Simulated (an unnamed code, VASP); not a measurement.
# Mg2C in two plane-wave programs

Aim: how closely do two programs agree when they are given the same cell, functional and k mesh? The cell is generated by rule, not measured, and may not be a known phase. The cell is taken from a series of VASP runs on this material, whose earlier steps may have relaxed, scaled or displaced it; both programs get it as it stands.

Method: plane waves, with VASP 6.6.1 beside it; single point at PBE and band structure at PBE, in the unnamed code.

The structure was built from a prototype and need not be the compound's stable phase.

## Step 1: The starting structure

The structure is cubic, space group Fm-3m (No. 225). The conventional cell has a = 5.187 Å, b = 5.187 Å, c = 5.187 Å, α = 90.00°, β = 90.00°, γ = 90.00°. Nearest to C lie 8 Mg at 2.25 Å. Nearest to Mg lie 4 C at 2.25 Å. Farther neighbours are not listed.

Structure file:

```cif
data_structure
_symmetry_space_group_name_H-M 'Fm-3m'
_symmetry_Int_Tables_number 225
_cell_length_a 5.1874
_cell_length_b 5.1874
_cell_length_c 5.1874
_cell_angle_alpha 90.000
_cell_angle_beta 90.000
_cell_angle_gamma 90.000
_cell_volume 139.59
loop_
_atom_site_label
_atom_site_type_symbol
_atom_site_symmetry_multiplicity
_atom_site_Wyckoff_symbol
_atom_site_fract_x
_atom_site_fract_y
_atom_site_fract_z
_atom_site_occupancy
C1 C 4 a 0.00000 0.00000 0.00000 1
Mg1 Mg 8 c 0.25000 0.75000 0.75000 1
```

## Step 2: VASP: single point, PBE

A single point gives forces, pressure and levels at one fixed geometry, so differences don't come from the geometry; what else differs is listed under the comparison.

Lines of VASP's logs that name or quote its potential files are left out.

File INCAR:

```
SYSTEM = Mg2C
PREC = Accurate
ENCUT = 520
EDIFF = 1E-08
NELM = 100
ISMEAR = 0
SIGMA = 0.02
LREAL = .FALSE.
ALGO = Normal
GGA = PE
NBANDS = 10
LORBIT = 11
LWAVE = .FALSE.
LCHARG = .FALSE.
KPAR = 4
```

File POSCAR:

```
Mg2C
1.0
    0.0000000000      2.5937200000      2.5937200000
    2.5937200000      0.0000000000      2.5937200000
    2.5937200000      2.5937200000      0.0000000000
C Mg
1 2
Direct
    0.0000000000      0.0000000000      0.0000000000
    0.2500000000      0.2500000000      0.2500000000
    0.7500000000      0.7500000000      0.7500000000
```

File KPOINTS:

```
Automatic mesh
0
Gamma
10 10 10
0 0 0
```

File KPOINTS_OPT:

```
points round the band edges
26
Reciprocal
 -0.0714285700   0.0714285700   0.0000000000 1
  0.5000000000   0.5000000000   0.0000000000 1
 -0.0714285700   0.0681261431  -0.0033024269 1
 -0.0714285700   0.0747309969   0.0033024269 1
 -0.0747309969   0.0714285700  -0.0033024269 1
 -0.0681261431   0.0714285700   0.0033024269 1
 -0.0747309969   0.0681261431   0.0000000000 1
 -0.0681261431   0.0747309969   0.0000000000 1
 -0.0714285700   0.0590444692  -0.0123841008 1
 -0.0714285700   0.0838126708   0.0123841008 1
 -0.0838126708   0.0714285700  -0.0123841008 1
 -0.0590444692   0.0714285700   0.0123841008 1
 -0.0838126708   0.0590444692   0.0000000000 1
 -0.0590444692   0.0838126708   0.0000000000 1
  0.5000000000   0.4966975731  -0.0033024269 1
  0.5000000000   0.5033024269   0.0033024269 1
  0.4966975731   0.5000000000  -0.0033024269 1
  0.5033024269   0.5000000000   0.0033024269 1
  0.4966975731   0.4966975731   0.0000000000 1
  0.5033024269   0.5033024269   0.0000000000 1
  0.5000000000   0.4876158992  -0.0123841008 1
  0.5000000000   0.5123841008   0.0123841008 1
  0.4876158992   0.5000000000  -0.0123841008 1
  0.5123841008   0.5000000000   0.0123841008 1
  0.4876158992   0.4876158992   0.0000000000 1
  0.5123841008   0.5123841008   0.0000000000 1
```

Potentials, in the order of the species: C and Mg (PBE family, release 64).

Launch:

```bash
mpirun -np 4 vasp_std
```

Numbers of over 12 decimals in the logs are rounded to 6 here.

What it wrote:

```text
[banner, memory and clock lines left out]
running    4 mpi-ranks, on    1 nodes
 distrk:  each k-point on    1 cores,    4 groups
 distr:  one band on    1 cores,    1 groups

 POSCAR found type information on POSCAR C Mg
 POSCAR found :  2 types and       3 ions
 LDA part: xc-table for (Slater+PW92), standard interpolation
 POSCAR, INCAR and KPOINTS ok, starting setup
 FFT: planning ... GRIDC
 FFT: planning ... GRID_SOFT
 FFT: planning ... GRID
 WAVECAR not read
 entering main loop
       N       E                     dE             d eps       ncg     rms          rms(c)
DAV:   1     0.841392357902E+01    0.84139E+01   -0.33144E+03   940   0.671E+02
DAV:   2    -0.125862090286E+02   -0.21000E+02   -0.19512E+02  1276   0.885E+01
DAV:   3    -0.137996632970E+02   -0.12135E+01   -0.12109E+01  1106   0.209E+01
[... 3 lines left out ...]
DAV:   7    -0.112097764837E+02    0.20037E-01   -0.15908E-01   988   0.284E+00    0.146E+00
DAV:   8    -0.111895302648E+02    0.20246E-01   -0.27539E-02   970   0.156E+00    0.466E-01
DAV:   9    -0.111886721418E+02    0.85812E-03   -0.88859E-04  1042   0.183E-01    0.308E-01
DAV:  10    -0.111884290904E+02    0.24305E-03   -0.15321E-03   992   0.212E-01    0.643E-02
DAV:  11    -0.111884115636E+02    0.17527E-04   -0.57608E-05   980   0.442E-02    0.150E-02
DAV:  12    -0.111884115462E+02    0.17327E-07   -0.28203E-06  1028   0.119E-02    0.437E-03
DAV:  13    -0.111884116046E+02   -0.58331E-07   -0.28533E-07  1058   0.305E-03    0.766E-04
DAV:  14    -0.111884116280E+02   -0.23385E-07   -0.22862E-08   732   0.914E-04    0.425E-04
DAV:  15    -0.111884116334E+02   -0.54516E-08   -0.62528E-09   502   0.420E-04
   1 F= -.11188412E+02 E0= -.11188412E+02  d E =-.188584E-32
 Start KPOINTS_OPT (optional k-point list driver)
k-point batch [1-26\26]
       N       E                     dE             ncg
DAV:   1     0.999677058944E+03   -0.40851E+04      520
DAV:   2     0.489384345892E+03   -0.51029E+03      744
DAV:   3     0.461630016063E+03   -0.27754E+02      622
DAV:   4     0.461420641419E+03   -0.20937E+00      636
DAV:   5     0.461419520630E+03   -0.11208E-02      668
DAV:   6     0.461419513082E+03   -0.75479E-05      660
DAV:   7     0.461419513024E+03   -0.57911E-07      698
DAV:   8     0.461419513024E+03   -0.46515E-09      574
```

Hardware: 4 MPI ranks of AMD EPYC 7R43 (Zen 3), shared host.

OUTCAR, selected parts (step 2):

```text
ion  position               nearest neighbor table
   1  0.000  0.000  0.000-   3 2.25   3 2.25   3 2.25   2 2.25   3 2.25   2 2.25   2 2.25   2 2.25

  LATTYP: Found a face centered cubic cell.
 ALAT       =     5.1874400000

 Subroutine GETGRP returns: Found 48 space group operations
 (whereof 48 operations were pure point group operations)

The static configuration has the point symmetry O_h .

 Found     47 irreducible k-points:

   k-points           NKPTS =     47   k-points in BZ     NKDIM =     47   number of bands    NBANDS=     10

   dimension x,y,z NGX =    28 NGY =   28 NGZ =   28
   dimension x,y,z NGXF=    56 NGYF=   56 NGZF=   56

   ENCUT  =  520.0 eV  38.22 Ry    6.18 a.u.   6.82  6.82  6.82*2*pi/ulx,y,z

   NELECT =       8.0000    total number of electrons

 k-points in reciprocal lattice and weights: Automatic mesh
   0.00000000  0.00000000  0.00000000       0.001
   0.10000000  0.00000000  0.00000000       0.008
   0.20000000  0.00000000  0.00000000       0.008
   0.30000000  0.00000000  0.00000000       0.008
   0.40000000  0.00000000  0.00000000       0.008
   0.50000000  0.00000000  0.00000000       0.004
   0.10000000  0.10000000  0.00000000       0.006
   0.20000000  0.10000000  0.00000000       0.024
   0.30000000  0.10000000  0.00000000       0.024
[...]
-0.30000000  0.40000000  0.20000000       0.024
  -0.30000000  0.50000000  0.20000000       0.012

 average (electrostatic) potential at core
       1 -48.0436       2 -35.5200       3 -35.5200

 E-fermi :   4.7163

 k-point     1 :       0.0000    0.0000    0.0000
  band No.  band energies     occupation
      1      -6.6778      2.00000
      2       4.5501      2.00000
      3       4.5501      2.00000
      4       4.5501      2.00000
      5       6.9351      0.00000
      6      12.0486      0.00000
      7      12.0486      0.00000
      8      12.0486      0.00000
      9      14.8132      0.00000
    ...

 k-point     2 :       0.1000    0.0000    0.0000
  band No.  band energies     occupation
      1      -6.5564      2.00000
      2       3.7700      2.00000
      3       4.5050      2.00000
      4       4.5050      2.00000
      5       7.5418      0.00000
      6      11.9750      0.00000
      7      12.1755      0.00000
      8      12.1755      0.00000
      9      13.9973      0.00000
    ...

 k-point     3 :       0.2000    0.0000    0.0000
  band No.  band energies     occupation
      1      -6.2069      2.00000
      2       2.3881      2.00000
      3       4.3948      2.00000
      4       4.3948      2.00000
      5       8.3550      0.00000
      6      11.7968      0.00000
      7      12.0005      0.00000
      8      12.0005      0.00000
      9      13.8033      0.00000
    ...

  Total        4.1239110      4.1239110      4.1239110      0.0000000     -0.0000000      0.0000000
  in kB      189.3305068    189.3305068    189.3305068      0.0000000     -0.0000000      0.0000000
  external PRESSURE =     189.3305068 kB  Pullay stress =       0.0000000 kB

  energy-cutoff  :      520.00
  volume of cell :       34.90
      direct lattice vectors                 reciprocal lattice vectors
     0.000000000  2.593720000  2.593720000    -0.192773314  0.192773314  0.192773314
     2.593720000  0.000000000  2.593720000     0.192773314 -0.192773314  0.192773314
     2.593720000  2.593720000  0.000000000     0.192773314  0.192773314 -0.192773314

 POSITION                                       TOTAL-FORCE (eV/Angst)
 -----------------------------------------------------------------------------------
      0.00000      0.00000      0.00000        -0.000000     -0.000000     -0.000000
      1.29686      1.29686      1.29686        -0.000000     -0.000000     -0.000000
      3.89058      3.89058      3.89058         0.000000      0.000000      0.000000
 -----------------------------------------------------------------------------------
    total drift:                               -0.000000     -0.000000      0.000000

  FREE ENERGIE OF THE ION-ELECTRON SYSTEM (eV)
  ---------------------------------------------------
  free  energy   TOTEN  =       -11.1884116334 eV

  energy  without entropy=      -11.1884116334  energy(sigma->0) =      -11.18841163

 total charge
# of ion       s       p       d       tot
------------------------------------------
    1        0.835   1.532   0.000   2.367
    2        0.210   0.225   0.062   0.497
    3        0.210   0.225   0.062   0.497
--------------------------------------------------
tot          1.255   1.981   0.125   3.360

[... 3 further parts left out ...]
```

The run ends at a pressure of 18.93 GPa.

## Step 3: unnamed code: single point, PBE

The unnamed code runs on its default PAW (the set named soft_2) files.

The same cell, functional, mesh and smearing now go to the unnamed code, which takes its cutoff from its data sets.

File input.yaml:

```yaml
crystal:
  lattice:
    - [0.0, 2.59372, 2.59372]
    - [2.59372, 0.0, 2.59372]
    - [2.59372, 2.59372, 0.0]
  atoms:
    - { symbol: C, position: [0.0, 0.0, 0.0] }
    - { symbol: Mg, position: [0.25, 0.25, 0.25] }
    - { symbol: Mg, position: [0.75, 0.75, 0.75] }
hamiltonian:
  xc: pbe
  pseudopotentials: { kind: paw }
kpoints:
  mp_grid: { grid: [10, 10, 10] }
scf:
  occupations: { method: gaussian, width: 0.02 }
  n_extra_bands: 4
output:
  forces: true
  stress: true
  eigenvalues: true
```

Launch:

```bash
dft run input.yaml --threads 2 --pin off --max-ram 4608MiB --backend cpu --events-out ev --progress --plain --runs-dir out
```

What it wrote:

```text
scf.n_extra_bands = 4 over 12 filled bands (N_el = 24.0): the run solves 16 bands
Engine: dft, aarch64-unknown-linux-gnu
Pseudopotentials: kind: paw
Pseudopotential: C, paw, valence charge 4, recommended cutoff 420 eV (normal), C.paw
Pseudopotential: Mg, paw, valence charge 10, recommended cutoff 420 eV (normal), Mg.paw
Functional definition: PBE
  parameter kappa = 0.804
  parameter beta = 0.066725
  exchange = pbe_x(kappa = kappa, mu = beta*pi^2/3)
  correlation = pbe_c(beta = beta)
Crystal: 3 atoms, lattice volume = 34.898 Å³
Basis set: ecut = 420 eV, 701 PW (Γ), exchange–correlation on 50×50×50 points (8 copies of the dense FFT grid, shifted against one another)
Bands: 16, of which v1, the nominal top of the filled ones, is band 12 counted from 1 (11 counted from 0)
Symmetry: 48 space group operations
Space group: Fm-3m (ITA 225), of the structure as read, at distance tolerance 3.3e-5 Å
k-points: 47 of 1000
Non-local potential: C, projectors of the file, l = 0: 2, l = 1: 2, l = 2: 1
Non-local potential: Mg, projectors of the file, l = 0: 3, l = 1: 2, l = 2: 1
PAW form: soft (Blöchl's): semilocal exchange-correlation on the pseudo side does not see the compensation charge
PAW one-centre angular grid: C, 110 points (default); XC on 64 Gauss nodes
PAW one-centre angular grid: Mg, 110 points (default); XC on 64 Gauss nodes
Initial density: superposition of atomic densities (neutral atoms: chi_scale 0, normalization atom), corrected by the library's trained network
Initial wavefunctions: pseudopotential atomic-orbital guess
Functional: x = pbe(κ = 0.804, μ = 0.219515), c = pbe(β = 0.066725)
SCF iter   1: F=—  HF=-4097.467558 eV  |F-HF|=—  |Δ(HF+E_count)|=         —  Δρ=1.66e-3  dr2=1.43e-3  ethr=1.77e-3  ⟨swp⟩=5.9  Hψ=3782  notcnv=0
preconditioner: auto → none  [insulator: Δε(μ)=0.722 eV  Ē_g=10.373 eV  σ=0.020 eV  W_gap=1.00  n_scr=14 (ndim 8)  ℏωp=17.8 eV  f_vac=0.000  D(μ)=0.00/eV (n_scr^D=0)  ε∞_Penn≈3.9]
SCF iter   2: F=—  HF=-4097.467742 eV  |F-HF|=—  |Δ(HF+E_count)|=   1.84e-4  Δρ=9.41e-4  dr2=2.80e-4  ethr=5.97e-6  ⟨swp⟩=2.0  Hψ=1784  notcnv=0
SCF iter   3: F=—  HF=-4097.467632 eV  |F-HF|=—  |Δ(HF+E_count)|=   1.10e-4  Δρ=3.37e-4  dr2=1.91e-5  ethr=1.16e-6  ⟨swp⟩=2.0  Hψ=931  notcnv=0
SCF iter   4: F=—  HF=-4097.467648 eV  |F-HF|=—  |Δ(HF+E_count)|=   1.60e-5  Δρ=1.67e-4  dr2=4.24e-6  ethr=7.94e-8  ⟨swp⟩=2.0  Hψ=1316  notcnv=0
SCF iter   5: F=—  HF=-4097.467644 eV  |F-HF|=—  |Δ(HF+E_count)|=   4.04e-6  Δρ=6.06e-5  dr2=4.63e-7  ethr=1.77e-8  ⟨swp⟩=2.0  Hψ=1265  notcnv=0
SCF iter   6: F=-4097.467643 eV  HF=-4097.467643 eV  |F-HF|=5.38e-8  |Δ(HF+E_count)|=   5.58e-7  Δρ=1.46e-5  dr2=2.76e-8  ethr=4.17e-10  ⟨swp⟩=5.4  Hψ=3454  notcnv=0
SCF 1 converged in 6 iterations: F = -4097.467643 eV  dr2 = 2.76e-8
  greatest PAW one-centre occupation: 1.000 electrons in one spin orbital (limit 2), on the Mg atom at site 2 (counted from 0), in its partial waves of l = 0
SCF converged after 6 iterations
Free energy (F): -4097.467643 eV
Harris-Foulkes:  -4097.467643 eV  (|F-HF|=5.38e-8)
Internal energy: -4097.467643 eV  (E = F + TS)
E sigma→0 (E₀):  -4097.467643 eV
Fermi energy:    9.473421 eV
--- Per-component energies (eV) ---
  E_band       = -602.160104
  E_kinetic    = 244.957458
  E_local      = -2959.230532  (includes V_loc(G=0)·N_el)
  E_nonlocal   = 217.097262
  E_hartree    = 1044.986701
  E_xc         = -109.441522
  E_vxc        = -138.982892  (∫ρ·V_xc dr)
  E_paw        = -680.743531  (= ΣΔE_a)
  E_vpaw       = -55.982716  (= ΣTr[D̂ρ^β])
  E_aug_tail   = 0.000009  (compensation charges beyond the density's cutoff)
  E_ewald      = -1855.093488
  E_smearing   = -0.000000  (= −TS)
  E_closure    = -0.000000  (closes the sum)
  Σ components = -4097.467643   (vs F -4097.467643, Δ=0.00e0)
--- Forces (eV/Å), atoms counted from 1 ---
  atom   1  C     -0.00000000    -0.00000000    -0.00000000
  atom   2  Mg    -0.00000000     0.00000000     0.00000000
  atom   3  Mg    -0.00000000    -0.00000000     0.00000000
  max |Σ_I F_I| component: 3.70e-17 eV/Å
--- Stress (GPa, compression-positive) ---
       18.917077       0.000000      -0.000000
        0.000000      18.917077       0.000000
       -0.000000      -0.000000      18.917077
  P = ⅓ Tr σ = 18.9171 GPa (189.171 kbar)
--- Band table (eV; the first three rows and the last of 47) ---
  k-point 0: bands = [... 8 lower, -2.1274, 9.0956, 9.0956, 9.0956, 11.4759, 16.5859, 16.5859, 16.5859]
  k-point 1: bands = [... 8 lower, -2.0044, 8.3169, 9.0510, 9.0510, 12.0824, 16.5112, 16.7135, 16.7135]
  k-point 2: bands = [... 8 lower, -1.6509, 6.9385, 8.9413, 8.9413, 12.8952, 16.3323, 16.5441, 16.5441]
  k-point 46: bands = [... 8 lower, 0.3253, 5.5509, 6.3250, 6.5670, 12.1664, 16.1996, 16.5469, 17.9104]
```

Elapsed: 1 s, on 2 threads of Arm Neoverse V2, shared host; peak memory 0.28 GiB; 1.6 s of CPU time.

The column dr2 measures how far the density is from self-consistency, as an energy; F and HF (Harris–Foulkes) agree once it is small.

The run ends at a pressure of 18.92 GPa.

## Step 4: Comparison

Known differences besides the potentials themselves: the data sets hold 24 valence electrons in the unnamed code (default PAW (the set named soft_2) files) and 8 in VASP; the cutoff is 420 eV in the unnamed code and 520 eV in VASP; VASP leaves aspherical gradient terms in its spheres out (LASPH is not set), the unnamed code keeps them. Total energies have different zeros and are not compared.

The two programs side by side:

```tsv
quantity	unnamed code	VASP	difference
pressure (GPa)	18.92	18.93	-0.02
pressure without the unnamed code's Pulay correction (GPa)	18.75	18.93	-0.18
gap on the k mesh (eV)	0.748	0.732	+0.016
```

A gap on the mesh is an upper bound, since the band edges may lie between its points. The unnamed code's pressure holds a Pulay correction of 0.16 GPa; VASP's holds none.

## Step 5: What the set-up changes

Further runs change the set-up of one program: the unnamed code's method, potentials or start, or VASP's data sets, cutoff or form of LDA. The table gives the unnamed code less VASP for each quantity, since a change that brings one quantity closer may part another.

```tsv
run	pressure (GPa)	gap on the k mesh (eV)
as above	-0.016	0.016
The unnamed code's all-electron LAPW method	-0.041	0.014
```

The further unnamed-code run took 6.1 s on 2 threads of Arm Neoverse V2, shared host.

## Step 6: unnamed code: band structure, PBE

The same path points are solved in both programs, so levels can be compared one by one. The cell compared in this pair holds 34.72 Å³, against 34.90 Å³ for the pair before.

The cell is taken from a series of VASP runs on this material, whose earlier steps may have relaxed, scaled or displaced it; both programs get it as it stands.

File input.yaml:

```yaml
crystal:
  lattice:
    - [0.0, 2.59372, 2.59372]
    - [2.5807514, 0.0, 2.59372]
    - [2.5807514, 2.59372, 0.0]
  atoms:
    - { symbol: C, position: [0.0, 0.0, 0.0] }
    - { symbol: Mg, position: [0.25, 0.25, 0.25] }
    - { symbol: Mg, position: [0.75, 0.75, 0.75] }
hamiltonian:
  xc: pbe
  pseudopotentials: { kind: paw }
kpoints:
  mp_grid: { grid: [10, 10, 10] }
  band_path:
    path:
      - [0.0, 0.0, 0.0]
      - [0.2, 0.0, 0.2]
      - [0.4, 0.0, 0.4]
      - [0.53367, 0.03367, 0.5]
      - [0.63468, 0.13468, 0.5]
      - [0.73568, 0.23568, 0.5]
      - [0.75252, 0.28552, 0.467]
      - [0.75252, 0.33501, 0.41751]
      - [0.75252, 0.37626, 0.37626]
      - [0.45151, 0.22576, 0.22576]
      - [0.1505, 0.07525, 0.07525]
      - [0.0, -0.06667, -0.06667]
      - [0.0, -0.26667, -0.26667]
      - [0.0, -0.46667, -0.46667]
      - [0.0, -0.5, -0.5]
      - [0.06599, -0.467, -0.467]
      - [0.16499, -0.41751, -0.41751]
      - [0.24748, -0.37626, -0.37626]
      - [0.34849, -0.22576, -0.22576]
      - [0.4495, -0.07525, -0.07525]
      - [0.5, -0.03333, 0.03333]
      - [0.5, -0.13333, 0.13333]
      - [0.5, -0.23333, 0.23333]
      - [0.43266, -0.31667, 0.11599]
      - [0.33165, -0.41667, -0.08501]
      - [0.24748, -0.5, -0.25252]
      - [0.14849, -0.5, -0.35151]
      - [0.0495, -0.5, -0.4505]
      - [0.5, -0.03333, 0.46667]
      - [0.5, -0.13333, 0.36667]
      - [0.5, -0.25, 0.25]
    npoints: 1
scf:
  occupations: { method: gaussian, width: 0.02 }
  n_extra_bands: 7
output:
  forces: true
  stress: true
  eigenvalues: true
  write_density: true
  write_potential: true
  elf: true
  volumetric_format: npy
```

What it wrote:

```text
[...]
Crystal: 3 atoms, lattice volume = 34.723 Å³
Basis set: ecut = 420 eV, 661 PW (Γ), exchange–correlation on 50×50×50 points (8 copies of the dense FFT grid, shifted against one another)
Bands: 19, of which v1, the nominal top of the filled ones, is band 12 counted from 1 (11 counted from 0)
Symmetry: 16 space group operations
[...]
k-points: 102 of 1000
[...]
k-point 0: bands = [... 8 lower, -2.0936, 9.1430, 9.1430, 9.1656, 11.5651, 16.6539, 16.6870, 16.6870, ... 3 higher]
  k-point 1: bands = [... 8 lower, -1.9700, 8.3727, 9.0968, 9.1143, 12.1696, 16.5994, 16.7975, 16.8108, ... 3 higher]
  k-point 2: bands = [... 8 lower, -1.6146, 6.9919, 8.9843, 9.0080, 12.9832, 16.4166, 16.6066, 16.6524, ... 3 higher]
  k-point 101: bands = [... 8 lower, 0.3700, 5.5895, 6.3719, 6.6159, 12.2562, 16.3169, 16.7047, 18.0201, ... 3 higher]
[key lines of the parts left out:]
SCF converged after 6 iterations
Free energy (F): -4097.445974 eV
Fermi energy:    9.527682 eV
P = ⅓ Tr σ = 19.7300 GPa (197.300 kbar)
```

It took 2.4 s on 2 threads; peak memory 0.33 GiB.

## Going back: two gaps read on unlike k points

Besides its 10×10×10 mesh, VASP's effective-mass run in step 2 was given 26 more k points in KPOINTS_OPT, and its gap of 0.732 eV was read over all of them. It found its valence top at (-0.071, 0.071, 0), off the mesh. The unnamed code's gap is read on the mesh alone, so a comparison of the two mixes the programs' difference with one of sampling.

Below, "first run" is VASP's effective-mass run in step 2. The rerun leaves KPOINTS_OPT out, so that both programs see the same points.

Started by `mpirun -np 4 vasp_std`, the last run ends with:

```text
DAV:  13    -0.111884116046E+02   -0.58346E-07   -0.28533E-07  1058   0.305E-03    0.766E-04
DAV:  14    -0.111884116280E+02   -0.23438E-07   -0.22861E-08   732   0.914E-04    0.425E-04
DAV:  15    -0.111884116334E+02   -0.54451E-08   -0.62515E-09   502   0.420E-04
   1 F= -.11188412E+02 E0= -.11188412E+02  d E =-.188584E-32
```

The runs side by side:

| run | k mesh | extra k points | gap (eV) |
| --- | --- | --- | --- |
| first run | 10×10×10 | 26 | 0.732 |
| the same again | 10×10×10 | 26 | 0.732 |
| rerun | 10×10×10 | 0 | 0.736 |

The first run was on 4 MPI ranks of AMD EPYC 7R43 (Zen 3), shared host. The later ones used another build of VASP 6.6.1, on AMD EPYC (Zen 3 and Zen 4) in virtual machines on shared hosts, so their times compare only roughly.

On the mesh alone VASP's gap is 0.736 eV. The first run's 0.732 eV is the better estimate of the gap itself, since it saw more of the zone, but only the rerun's can be set beside the unnamed code's (differences are the unnamed code less VASP):

| gap (eV) | unnamed code | VASP, first | VASP, rerun | difference, first | difference, rerun |
| --- | --- | --- | --- | --- | --- |
| PBE effective-mass run (step 2), the unnamed code on PAW | 0.748 | 0.732 | 0.736 | +0.016 | +0.012 |

For this pair, the last column replaces the difference in the gap given above, and any verdict drawn from it. Differences of the unnamed code's other runs from the same VASP gap shift by the same amount.

[end of part 1 of 2]

[Lines on the potential files, build, host, timing and source positions are cut from VASP's logs without a mark.]

[Logs are printed without paths, hosts, clocks, repeated set-up lines and the standing remarks that a program may print on its own settings, such as how far it seeks lower states.]

[Hosts, paths, dates, database ids (printed as entryN), source tags and the programs' standing remarks are cut or masked in the printed files.]
